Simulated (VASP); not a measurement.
# Quasiparticle energies of Bi2Te3 (Tellurobismuthite) in VASP

How does the gap of Bi2Te3 (Tellurobismuthite) change from the starting functional to GW? The cell has space group R-3m. The start is a cell from a database of measured crystal structures.

Calculated with VASP 6.6.1; LDA; plane waves and PAW (Bi_d, Te), in the first sound run; inputs show where later runs differ.

The experiments to compare with:

“Metavalently bonded tellurides: the essence of improved thermoelectric performance in elemental Te” (2024, pmc:11014947) reports for Bi2Te3, rhombohedral, by FTIR optical absorption (individual Bi2Te3, 300 K): band gap (indirect optical gap from Tauc plot) 0.14 eV [Tauc-plot optical gap of a polycrystalline sample; carrier density not given …].

Most raw output is cut from this account.

## Step 1: Starting point

It takes space group R-3m (No. 166, trigonal). Conventional cell: a = 4.386 Å, b = 4.386 Å, c = 30.497 Å, α = 90.00°, β = 90.00°, γ = 120.00°. Nearest to Bi lie 6 Te at 3.07 to 3.25 Å. Nearest to Te lie 6 Bi at 3.25 Å. Te has 3 Bi at 3.07 Å nearest. Farther neighbours and most contacts between anions are not listed.

## Step 2: Relaxation

The atoms are relaxed first inside the given cell, which is kept (ISIF = 2), since band edges depend on the positions.

INCAR

```
SYSTEM = Bi2Te3
PREC = Accurate
ENCUT = 400
EDIFF = 1E-06
NELM = 100
ISMEAR = 0
SIGMA = 0.05
LREAL = .FALSE.
ALGO = Normal
GGA = CA
NBANDS = 30
LWAVE = .FALSE.
LCHARG = .FALSE.
KPAR = 8
IBRION = 2
NSW = 60
ISIF = 2
EDIFFG = -0.01
```

POSCAR

```
Bi2Te3
1.0
    2.1930000000      1.2661291403     10.1656666667
   -2.1930000000      1.2661291403     10.1656666667
    0.0000000000     -2.5322582807     10.1656666667
Bi Te
2 3
Direct
    0.4000000000      0.4000000000      0.4000000000
    0.6000000000      0.6000000000      0.6000000000
    0.0000000000      0.0000000000      0.0000000000
    0.2095000000      0.2095000000      0.2095000000
    0.7905000000      0.7905000000      0.7905000000
```

KPOINTS

```
Automatic mesh
0
Gamma
6 6 6
0 0 0
```

PAW data sets: Bi_d and Te (PBE family, release 64).

Launch:

```sh
$ mpirun -np 8 vasp_std
```

It took 2.9 min on 8 MPI ranks of Intel Xeon 6975P-C (Granite Rapids), shared host; peak memory 4.4 GiB.

The PAW data sets were made with PBE, though LDA sets exist; this is a small mismatch. The run keeps the 12 symmetry operations of its start, so it cannot find a distortion of lower symmetry.

Relaxation path:

```
step  energy less that of the first step (eV)  largest force (eV/Å)
   1                                   0.0000                0.1325
   2                                  -0.0015                0.0890
   3                                  -0.0023                0.0625
   4                                  -0.0023                0.0758
   5                                  -0.0030                0.0596
   6                                  -0.0042                0.0297
   7                                  -0.0040                0.0339
   8                                  -0.0045                0.0026
```

The atoms that moved most (Å):

```
atom     dx     dy      dz  length
 Te4  0.000  0.000   0.039   0.039
 Te5  0.000  0.000  -0.039   0.039
 Bi2  0.000  0.000   0.017   0.017
 Bi1  0.000  0.000  -0.017   0.017
```

Final coordinates:

```cif
data_structure
_symmetry_space_group_name_H-M 'P 1'
_symmetry_Int_Tables_number 1
_cell_length_a 10.4763
_cell_length_b 10.4763
_cell_length_c 10.4763
_cell_angle_alpha 24.166
_cell_angle_beta 24.166
_cell_angle_gamma 24.166
_cell_volume 169.36
loop_
_atom_site_label
_atom_site_type_symbol
_atom_site_fract_x
_atom_site_fract_y
_atom_site_fract_z
_atom_site_occupancy
Bi1 Bi 0.39945 0.39945 0.39945 1
Bi2 Bi 0.60055 0.60055 0.60055 1
Te3 Te 0.00000 0.00000 0.00000 1
Te4 Te 0.21078 0.21078 0.21078 1
Te5 Te 0.78922 0.78922 0.78922 1
```

This step gave:

* free energy (TOTEN): -21.67 eV
* Fermi energy: 6.003 eV
* pressure: -1.161 GPa

At LDA, with these data sets, the largest force is down to 0.0026 eV/Å.

## Step 3: Ground state

This step: LDA; plane waves and PAW (Bi_d_GW, Te_GW) (VASP 6.6.1).

The orbitals come from a self-consistent LDA run with a tight EDIFF and a narrow smearing. KPOINTS_OPT adds the bands along a path, which shows whether the mesh holds the band edges.

INCAR

```
SYSTEM = Bi2Te3
PREC = Accurate
ENCUT = 300
EDIFF = 1E-08
NELM = 100
ISMEAR = 0
SIGMA = 0.01
LREAL = .FALSE.
ALGO = Normal
GGA = CA
NBANDS = 32
LORBIT = 11
LWAVE = .TRUE.
LCHARG = .FALSE.
KPAR = 8
```

POSCAR

```
Bi2Te3
1.0
    2.1930000000      1.2661291403     10.1656666667
   -2.1930000000      1.2661291403     10.1656666667
    0.0000000000     -2.5322582807     10.1656666667
Bi Te
2 3
Direct
    0.3994481051      0.3994481051      0.3994481051
    0.6005518949      0.6005518949      0.6005518949
    0.0000000000      0.0000000000      0.0000000000
    0.2107772995      0.2107772995      0.2107772995
    0.7892227005      0.7892227005      0.7892227005
```

KPOINTS

```
Automatic mesh
0
Gamma
4 4 4
0 0 0
```

KPOINTS_OPT

```
Line mode
12
Line-mode
Reciprocal
  0.00000000   0.00000000   0.00000000 GAMMA
  0.50000000   0.00000000   0.00000000 L

  0.50000000   0.00000000   0.00000000 L
  0.50000000   0.17700839  -0.17700839 B1

  0.82299161   0.50000000   0.17700839 B
  0.50000000   0.50000000   0.50000000 Z

  0.50000000   0.50000000   0.50000000 Z
  0.00000000   0.00000000   0.00000000 GAMMA

  0.00000000   0.00000000   0.00000000 GAMMA
  0.33850420   0.00000000  -0.33850420 X

  0.66149580   0.33850420   0.00000000 Q
  0.50000000   0.50000000   0.00000000 F

  0.50000000   0.50000000   0.00000000 F
  0.66149580   0.66149580   0.17700839 P1

  0.66149580   0.66149580   0.17700839 P1
  0.50000000   0.50000000   0.50000000 Z

  0.50000000   0.00000000   0.00000000 L
  0.82299161   0.33850420   0.33850420 P
```

Potentials, in the order of the species: Bi_d_GW and Te_GW (LDA family, release 64).

Launch:

```sh
$ mpirun -np 8 vasp_std
```

The job ended after 93 s (8 MPI ranks; peak memory 2.9 GiB; 12 min of CPU time).

This step gave:

```yaml
free_energy_toten: -21.56 eV
fermi_energy: 4.650 eV
pressure: -1.840 GPa
least_gap_on_mesh_and_path: 0.2086 eV
least_direct_gap_on_mesh_and_path: 0.2086 eV
```

The highest empty bands on the path are converged less tightly, to about 0.1 eV. The electronic bands at the labelled points (eV, zero at the valence-band top; v1 is the highest filled band, c1 the lowest empty one):

```
          point     v4     v3     v2     v1    c1    c2    c3    c4
              Γ  -1.68  -0.85  -0.85   0.00  0.21  0.66  0.66  1.89
0.45 of the way  -1.83  -0.96  -0.87  -0.51  1.01  1.39  1.52  2.36
              L  -2.88  -2.31  -0.89  -0.51  0.55  1.12  2.76  2.76
0.45 of the way  -2.36  -2.12  -1.82  -1.43  2.04  2.07  2.73  2.91
             B1  -2.58  -1.87  -0.94  -0.73  1.23  1.50  2.52  3.29
      jump to B  -2.58  -1.87  -0.94  -0.73  1.23  1.50  2.52  3.29
0.45 of the way  -1.55  -1.52  -1.20  -1.15  1.62  1.90  1.97  2.30
              Z  -1.43  -1.11  -1.11  -0.42  0.74  1.11  1.11  1.67
0.55 of the way  -1.57  -0.95  -0.95  -0.24  0.49  0.82  0.82  1.81
              Γ  -1.68  -0.85  -0.85   0.00  0.21  0.66  0.66  1.89
0.45 of the way  -2.31  -0.72  -0.62  -0.42  0.74  1.25  1.35  2.61
              X  -2.97  -1.60  -1.31  -0.62  1.13  2.03  2.08  3.65
      jump to Q  -2.97  -1.60  -1.31  -0.62  1.13  2.03  2.08  3.65
0.45 of the way  -3.13  -0.92  -0.56  -0.56  0.92  0.93  1.33  3.36
              F  -1.95  -1.82  -1.47  -0.93  0.92  1.45  2.06  2.66
0.55 of the way  -2.19  -1.57  -1.41  -1.02  1.03  1.39  1.93  2.63
             P1  -2.43  -1.31  -1.30  -1.19  1.23  1.26  1.72  2.61
0.45 of the way  -2.26  -1.32  -0.91  -0.58  0.97  1.25  1.93  2.65
              Z  -1.43  -1.11  -1.11  -0.42  0.74  1.11  1.11  1.67
      jump to L  -2.88  -2.31  -0.89  -0.51  0.55  1.12  2.76  2.76
0.55 of the way  -2.73  -1.81  -1.05  -0.84  0.87  1.34  2.00  2.67
              P  -2.43  -1.31  -1.30  -1.19  1.23  1.26  1.72  2.61
```

Of the projections kept (Bi, Te), the largest for each band there, as a share of the weight inside these atoms' spheres; weight between the spheres isn't counted:

```
point       v4       v3       v2       v1       c1       c2       c3       c4
    Γ  Te 0.75  Te 0.94  Te 0.94  Te 0.79  Bi 0.63  Bi 0.63  Bi 0.63  Te 0.57
    L  Te 0.69  Te 0.86  Te 0.94  Te 0.83  Bi 0.59  Bi 0.56  Te 0.65  Te 0.69
   B1  Te 0.60  Te 0.87  Te 0.89  Te 0.81  Te 0.52  Bi 0.54  Te 0.62  Te 0.54
    B  Te 0.60  Te 0.87  Te 0.89  Te 0.81  Te 0.52  Bi 0.54  Te 0.62  Te 0.54
    Z  Te 0.65  Te 0.95  Te 0.95  Te 0.62  Te 0.67  Bi 0.50  Bi 0.50  Bi 0.55
    Γ  Te 0.75  Te 0.94  Te 0.94  Te 0.79  Bi 0.63  Bi 0.63  Bi 0.63  Te 0.57
```

The cell has a gap of 0.209 eV on mesh and path. Spin-orbit coupling is left out, which can shift or reorder these edges. Forces of up to 0.054 eV/Å remain in these settings.

## Step 4: Empty bands

The next step needs empty bands that the ground-state run didn't converge, so the Hamiltonian is diagonalised exactly for NBANDS bands, in a single step. LOPTICS writes the k-derivatives of the orbitals (WAVEDER), which give the long-wavelength limit of the screening.

INCAR

```
SYSTEM = Bi2Te3
PREC = Accurate
ENCUT = 300
ISMEAR = 0
SIGMA = 0.01
LREAL = .FALSE.
GGA = CA
NBANDS = 512
ALGO = Exact
NELM = 1
LWAVE = .TRUE.
LCHARG = .FALSE.
LOPTICS = .TRUE.
NEDOS = 1000
CSHIFT = 0.1
```

POSCAR is that of step 3.

KPOINTS is that of step 3.

Launch:

```sh
$ mpirun -np 8 vasp_std
```

It took 27 s on 8 MPI ranks; peak memory 2.7 GiB.

The gap is read on the k-mesh alone, so it is an upper bound where the band edges lie off the mesh, and a coarse mesh can show a gap where there is none.

Numbers from this step:

```
gap on the k-mesh              : 0.2086 eV
least direct gap on the k-mesh : 0.2086 eV
```

WAVECAR now holds 512 bands for 52 electrons. Its independent-particle dielectric tensor has xx, yy, zz = 52.5, 52.5, 75.8 on this mesh. It isn't tested for convergence in mesh or bands and lacks local fields, and at a small direct gap a coarse mesh makes it too large, which overscreens the GW step.

## Step 5: evGW0

This step: evGW0 on LDA; plane waves and PAW (Bi_d_GW, Te_GW) (VASP 6.6.1).

The lowest NBANDSGW levels in G are updated for four passes while W stays fixed, so the result depends less on the starting levels.

INCAR

```
SYSTEM = Bi2Te3
PREC = Accurate
ENCUT = 300
ISMEAR = 0
SIGMA = 0.01
LREAL = .FALSE.
GGA = CA
NBANDS = 512
ALGO = EVGW0
NELMGW = 4
ENCUTGW = 120
NOMEGA = 48
PRECFOCK = Fast
NBANDSGW = 40
LWAVE = .FALSE.
LCHARG = .FALSE.
```

POSCAR is that of step 4.

KPOINTS is that of step 4.

Launch:

```sh
$ mpirun -np 8 vasp_std
```

It took 84 min on 8 MPI ranks; peak memory 5.5 GiB; 11 h of CPU time.

Numbers from this step:

- quasiparticle gap on the mesh: 1.040 eV
- smallest direct quasiparticle gap on the mesh: 1.040 eV
- gap of the starting orbitals on the mesh: 0.2086 eV

QP gap by iteration, by row:

```
iteration  gap (eV)  direct gap (eV)
        1    0.9885           0.9885
        2     1.036            1.036
        3      1.04             1.04
        4      1.04             1.04
```

GW takes the gap from 0.209 to 1.040 eV. Spin-orbit coupling is left out. The value holds for 512 bands, ENCUTGW = 120 eV and this mesh, and isn't shown to be converged in them. VASP warns that the automatic setting of its frequency mesh failed and advises more k points, so the value is in doubt.

## Step 6: evGW

This step: evGW on LDA; plane waves and PAW (Bi_d_GW, Te_GW) (VASP 6.6.1).

The levels are updated in both G and W; wider gaps weaken the screening and open the gap further.

INCAR, as its differences from that of step 5:

```diff
@@ -8,3 +8,3 @@
 NBANDS = 512
-ALGO = EVGW0
+ALGO = EVGW
 NELMGW = 4
```

POSCAR is that of step 5.

KPOINTS is that of step 5.

Launch:

```sh
$ mpirun -np 8 vasp_std
```

Run time: 56 min. Hardware: 8 MPI ranks.

The run was cut off at its time limit.

More ranks or a longer limit might have been enough; this was not tried.

## Step 7: Summary of results

```yaml
evgw0_on_lda_512_bands_encutgw_120_ev_nomega_48_mesh_4x4x4: 0.209 → 1.040 eV
```

evGW0 gives a quasiparticle gap of 1.040 eV on the mesh, 0.83 eV over the LDA gap on the same mesh. On mesh and path the starting valence top lies at Γ and the conduction bottom at Γ, so the starting gap is direct. Both points lie on the GW mesh. In evGW0 the first pass, which is the one-shot result, gives 0.989 eV and pass 4 gives 1.040 eV; the last pass changed the gap by +0 meV, so the loop is converged. Bands, response cutoff and mesh weren't tested for convergence. The evGW run ended without a result (timeout). The orbitals give an independent-particle dielectric component as large as 76 on this mesh, where the few k points at the small direct gap weigh too much; the screening isn't converged. With Bi_d_GW the G0W0 gap depends strongly on the data set, and sets that hold fewer semicore states can leave it several tenths of an eV too wide. In Bi_d_GW the d shell is in the valence without all the semicore s and p states of the same shell; those stay frozen in the core, and how far that moves the GW gap wasn't tested here. Spin-orbit coupling is left out; with Bi and Te in the cell it can split or shift band edges, by an amount that depends on which atoms form them and isn't tested here, and in small-gap compounds of such heavy atoms it can invert the bands. VASP warned that the automatic setting of its frequency mesh failed, and advised more k points, in all GW runs. Those values are in doubt. Not tabulated here, as repeats of values shown or as unfit to read for their mesh, reference level or band range: gaps (relaxation); eps2 curves (empty bands); eps1 curves and static values (empty bands).

Calculation against experiment:

```
                 quantity  measured              LDA     evGW0 on LDA
band gap (least gap) (eV)      0.14  0.21 (+0.07 eV)  1.04 (+0.90 eV)
```

Measured values from pmc:11014947 (2024).

How well it matches: The band gap is off by +0.90 eV at evGW0 on LDA. Of the levels listed, nearest comes LDA (+0.07 eV). An optical gap can lie under the band gap by the exciton's binding. Spin-orbit coupling, where left out, can change the gap with such heavy elements. Zero-point and thermal motion shift the measured gap.

## Correction: the frequency grid was too coarse

One thing was left open. The log of the run of step 5 says:

```text
 -----------------------------------------------------------------------------
|                                                                             |
|           W    W    AA    RRRRR   N    N  II  N    N   GGGG   !!!           |
|           W    W   A  A   R    R  NN   N  II  NN   N  G    G  !!!           |
|           W    W  A    A  R    R  N N  N  II  N N  N  G       !!!           |
|           W WW W  AAAAAA  RRRRR   N  N N  II  N  N N  G  GGG   !            |
|           WW  WW  A    A  R   R   N   NN  II  N   NN  G    G                |
|           W    W  A    A  R    R  N    N  II  N    N   GGGG   !!!           |
|                                                                             |
|     Automatic setting of frequency mesh for GW failed. Frequency mesh       |
|     properly not suitable for determining QP energies. Consider             |
|     increasing number of kpoints.                                           |
|                                                                             |
 -----------------------------------------------------------------------------
```

NOMEGA = 48 has to cover frequencies up to 287 eV, and near 10 eV its points are 2.10 eV apart. Its first step, 2.17 eV, is too large beside a starting gap of 0.21 eV. The warning suggests more k points, but the grid itself can be refined on the same mesh. Unless CSHIFT is set, fewer frequencies also mean a wider broadening of the response, and a wide broadening shifts the quasiparticle levels.

The cure is more frequencies, with the end of the grid's dense part (OMEGAMAX) set by hand. CSHIFT is fixed as well, or the broadening would change with every grid. After a fresh ground state and empty bands, the GW step runs with these changes:

```diff
-NOMEGA = 48
+NOMEGA = 384
+MAXMEM = 1400
+OMEGAMAX = 30
+CSHIFT = 0.2
```

MAXMEM only caps each rank's memory. Started by `mpirun -np 32 vasp_std`, it gives these band edges in OUTCAR:

```text
 k-point   1 :       0.0000    0.0000    0.0000
  band No. old QP-enery  QP-energies   sigma(KS)   T+V_ion+V_H  V^pw_x(r,r')   Z            occupation Imag(sigma)
    ...
     26       4.5521       4.5522     -11.1991      15.7513     -11.1286       0.7467       2.0000       0.0207
     27       5.0705       5.0708     -10.2444      15.3154      -7.4743       0.7639       0.0000      -0.0247
```

All runs of the test:

| run | NOMEGA | OMEGAMAX (eV) | CSHIFT (eV) | spacing near 10 eV (eV) | grid warning | gap (eV) | wall time |
| --- | --- | --- | --- | --- | --- | --- | --- |
| first run | 48 | default | default | 2.10 | yes | 1.040 | 84 min |
| the same again | 48 | default | default | 2.10 | yes | 1.039 | 2.2 h |
| test | 192 | 30 | 0.4 | 0.12 | yes | 0.536 | 1.7 h |
| test | 192 | 30 | 0.2 | 0.12 | yes | 0.522 | 1.7 h |
| rerun | 384 | 30 | 0.2 | 0.07 | no | 0.519 | 1.9 h |

Doubling the grid from 192 to 384 points moves the gap by 3 meV, and the warning is gone. Halving the broadening from 0.4 to 0.2 eV moves it by 14 meV. The rerun is thus converged in the frequency integration to about 0.02 eV. The first run was on 8 MPI ranks of Intel Xeon 6975P-C (Granite Rapids), shared host. The new runs used another build of VASP 6.6.1, on 32 MPI ranks of AMD EPYC (Zen 3) in a virtual machine, shared host.

The quasiparticle gap on this mesh is 0.52 eV, not 1.04 eV: the first grid put it 0.52 eV (101 %) too high. The GW correction to the starting gap is +0.31 eV in place of +0.83 eV. Anything else that rests on VASP's first quasiparticle levels still carries the first grid's error. Convergence in the bands, the response cutoff and the k mesh is a separate matter, which this test doesn't settle.

[Lines on the potential files, build, host, timing and source positions are cut from VASP's logs without a mark.]

[Logs are printed without paths, hosts, clocks, repeated set-up lines and the standing remarks that a program may print on its own settings, such as how far it seeks lower states.]

[Hosts, paths, dates, database ids (printed as entryN), source tags and the programs' standing remarks are cut or masked in the printed files.]

[Pressures printed for these runs are not shown converged in the cutoff: they can be off by several GPa and have the wrong sign.]

[In band tables of VASP the shares of atoms and orbitals are scaled to a sum of 1 inside the atoms' spheres.]
